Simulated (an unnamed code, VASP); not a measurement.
# PtS2 in two plane-wave programs, part 2 of 2

Aim: how closely do two programs agree when they are given the same cell, functional and k mesh? The structure shown is the start of the unnamed-code relaxation below; VASP solves that cell, so the two are compared at the walk's first step.

VASP 6.6.1 and the unnamed code.

So far. Step 6 (VASP: single point, PBE, start cell, pair 2): The run ends at a pressure of -0.05 GPa, with forces up to 0.10 eV/Å.

### 7. Differences

What differs besides the data sets and the points named for the pairs above, as far as they apply: the data sets hold 30 valence electrons in the unnamed code (on its PAW soft_1 files) and 22 in VASP; the cutoff is 420 eV in the unnamed code and 400 eV in VASP. Total energies have different zeros and are not compared.

Forces (eV/Å; atoms numbered as in POSCAR):

| atom | unnamed code x, y, z | VASP x, y, z |
| --- | --- | --- |
| Pt1 | 0.000, 0.000, 0.000 | 0.000, 0.000, 0.000 |
| S2 | 0.000, 0.000, -0.066 | 0.000, 0.000, -0.105 |
| S3 | 0.000, 0.000, 0.066 | 0.000, 0.000, 0.105 |

The forces differ by 18 meV/Å r.m.s., which is 37.3 % of the r.m.s. force of 0.049 eV/Å (both taken over all components). With vacuum in the cell, a pressure given here is an average over mostly empty space and none of the material.

### 8. The unnamed code: relaxation, PBE

The two programs are compared at the cell with which this relaxation starts, whose forces are those of its first step.

The structure compared here is the start of the unnamed-code relaxation; VASP solves that cell, so the two are compared at the walk's first step.

The input, input.yaml:

```yaml
crystal:
  lattice:
    - [3.4841280649, 0.0, 0.0]
    - [-1.7420640325, 3.0173434143, 0.0]
    - [0.0, 0.0, 30.0]
  atoms:
    - { symbol: Pt, position: [0.3333333333, 0.6666666667, 0.3333333333] }
    - { symbol: S, position: [0.6666666667, 0.3333333333, 0.3796772318] }
    - { symbol: S, position: [0.6666666667, 0.3333333333, 0.2869894349] }
  periodic: [true, true, false]
kpoints:
  mp_grid: { grid: [15, 15, 1] }
hamiltonian:
  xc: pbe
  pseudopotentials: { kind: paw, paw: { folder: soft_1 } }
scf:
  occupations: { method: methfessel_paxton, width: 0.2 }
output:
  forces: true
  stress: true
  eigenvalues: true
  write_density: true
  write_potential: true
  elf: true
  volumetric_format: npy
relax:
  adjacent_minimum: "off"
  f_tol: 0.001
  max_steps: 60
  cell: { stress_2d_tol: 0.002 }
```

The run is started by

```
> dft run input.yaml --threads 4 --pin off --max-ram 16384MiB --backend cpu --events-out ev --progress --plain --runs-dir out
```

Some long numbers in the logs are rounded to 6 decimals here.

Output:

```text
[...]
Crystal: 3 atoms, lattice volume = 315.384 Å³
Basis set: ecut = 420 eV, 6167 PW (Γ), exchange–correlation on 48×48×432 points (8 copies of the dense FFT grid, shifted against one another)
Bands: 19, of which v1, the nominal top of the filled ones, is band 15 counted from 1 (14 counted from 0)
Symmetry: 12 space group operations
[...]
--- Relaxed structure (4 steps of the walk, 4 accepted, 1 SCFs on fresh bases) ---
[...]
cell:  # Å, volume = 315.5855 Å³
    - [3.485239, 2.8876720881560085e-11, 0.0]
    - [-1.742619, 3.018305, 0.0]
    - [0.0, 0.0, 30.0]
  atoms:
    - { symbol: Pt, position: [0.333333, 0.666667, 0.333333] }
    - { symbol: S, position: [0.666667, 0.333333, 0.379636] }
    - { symbol: S, position: [0.666667, 0.333333, 0.287031] }
[key lines of the parts left out:]
SCF converged after 7 iterations
Free energy (F): -14328.148131 eV
Fermi energy:    -5.193975 eV
P = ½ c Tr σ = 0.0005 N/m
```

The job ended after 27 s (4 threads of Arm Neoverse V1, shared host; peak memory 0.64 GiB).

### 9. VASP: single point, PBE, start cell, pair 3

The same cell, functional, mesh and smearing now go to VASP, with its own data sets.

The input, INCAR:

```
SYSTEM = PtS2
PREC = Accurate
ENCUT = 400
EDIFF = 1E-06
NELM = 120
ISMEAR = 1
SIGMA = 0.2
LREAL = .FALSE.
ALGO = Normal
GGA = PE
NBANDS = 17
LASPH = .TRUE.
LORBIT = 11
LWAVE = .FALSE.
LCHARG = .FALSE.
ISIF = 2
LDIPOL = .TRUE.
IDIPOL = 3
DIPOL = 0.5 0.5 0.333
LVHAR = .TRUE.
GGA_COMPAT = .FALSE.
NELMDL = -8
KPAR = 2
```

The input, POSCAR:

```
PtS2
1.0
    3.4841280000      0.0000000000      0.0000000000
   -1.7420640000      3.0173430000      0.0000000000
    0.0000000000      0.0000000000     30.0000000000
Pt S
1 2
Direct
    0.3333333333      0.6666666667      0.3333333333
    0.6666666667      0.3333333333      0.3796772333
    0.6666666667      0.3333333333      0.2869894333
```

The input, KPOINTS:

```
Automatic mesh
0
Gamma
15 15 1
0 0 0
```

The projector-augmented-wave data sets are Pt and S (PBE family, release 64).

The run is started by

```
> mpirun -np 2 vasp_std
```

Output:

```text
[... set-up lines as in an earlier step ...]
 entering main loop
       N       E                     dE             d eps       ncg     rms          rms(c)
DAV:   1     0.163651570105E+03    0.16365E+03   -0.61938E+03   918   0.744E+02
DAV:   2     0.350181497931E+01   -0.16015E+03   -0.15153E+03  1557   0.159E+02
DAV:   3    -0.143586646547E+02   -0.17860E+02   -0.17701E+02  1168   0.669E+01
DAV:   4    -0.146971238605E+02   -0.33846E+00   -0.33172E+00  1223   0.110E+01
[...]
DAV:  15    -0.136586525032E+02    0.30850E-05   -0.12766E-04  1189   0.866E-02    0.650E-02
DAV:  16    -0.136586460174E+02    0.64858E-05   -0.31030E-05  1261   0.393E-02    0.307E-02
DAV:  17    -0.136586455813E+02    0.43608E-06   -0.24749E-06   956   0.879E-03
   1 F= -.13658646E+02 E0= -.13657912E+02  d E =-.219968E-02
```

Parts of OUTCAR (step 9):

```text
  Total       -0.1141533     -0.1141533     -0.1390043      0.0000000      0.0000000      0.0000000
  in kB       -0.5799081     -0.5799080     -0.7061531      0.0000000      0.0000000      0.0000000
  external PRESSURE =      -0.6219897 kB  Pullay stress =       0.0000000 kB

 POSITION                                       TOTAL-FORCE (eV/Angst)
 -----------------------------------------------------------------------------------
     -0.00000      2.01156     10.00000         0.000000     -0.000000      0.000000
      1.74206      1.00578     11.39032        -0.000000      0.000000     -0.046158
      1.74206      1.00578      8.60968        -0.000000      0.000000      0.046158
 -----------------------------------------------------------------------------------
    total drift:                               -0.000000     -0.000003      0.000107

  FREE ENERGIE OF THE ION-ELECTRON SYSTEM (eV)
  ---------------------------------------------------
  free  energy   TOTEN  =       -13.6586455813 eV

  energy  without entropy=      -13.6564458996  energy(sigma->0) =      -13.65791235

[... 1 part as in an earlier step ...]

[... 2 further parts left out ...]
[key lines of the parts left out:]
E-fermi :  -3.0629
```

The run ends at a pressure of -0.06 GPa, with forces up to 0.046 eV/Å.

### 10. Side by side

What differs besides the data sets and the points named for the pairs above, as far as they apply: the data sets hold 30 valence electrons in the unnamed code (on its PAW soft_1 files) and 22 in VASP. Total energies have different zeros and are not compared.

Forces (eV/Å; atoms numbered as in POSCAR):

| atom | unnamed code x, y, z | VASP x, y, z |
| --- | --- | --- |
| Pt1 | 0.000, 0.000, 0.000 | 0.000, 0.000, 0.000 |
| S2 | 0.000, 0.000, -0.006 | 0.000, 0.000, -0.046 |
| S3 | 0.000, 0.000, 0.006 | 0.000, 0.000, 0.046 |

The forces differ by 19 meV/Å r.m.s., where the r.m.s. force is 0.003 eV/Å in the unnamed code and 0.022 eV/Å in VASP: the atoms lie near their places of rest in the unnamed code, so a percentage would say little (all taken over all components). With vacuum in the cell, a pressure given here is an average over mostly empty space and none of the material.

### 11. What came out

```
r.m.s. force difference (single point, PBE, start cell, pair 1) : 1.5 % of the r.m.s. force
r.m.s. force difference (single point, PBE, start cell, pair 2) : 18 meV/Å
r.m.s. force difference (single point, PBE, start cell, pair 3) : 19 meV/Å
```

The r.m.s. force difference is 19 meV/Å (single point, PBE, start cell, pair 3), beyond the 12 meV/Å picked in this series as the mark of a large difference. The data sets hold unlike numbers of valence electrons (30 in the unnamed code and 22 in VASP), so part of the differences comes from the potentials. What causes the difference of the single point, PBE, start cell, pair 2 pair stays open here. What causes the difference of the single point, PBE, start cell, pair 3 pair stays open here. 4 further runs of this series are not shown here. How closely two codes agree says nothing of how well the functional describes the real material.

[Lines on the potential files, build, host, timing and source positions are cut from VASP's logs without a mark.]

[Logs are printed without paths, hosts, clocks, repeated set-up lines and the standing remarks that a program may print on its own settings, such as how far it seeks lower states.]

[Hosts, paths, dates, database ids (printed as entryN), source tags and the programs' standing remarks are cut or masked in the printed files.]
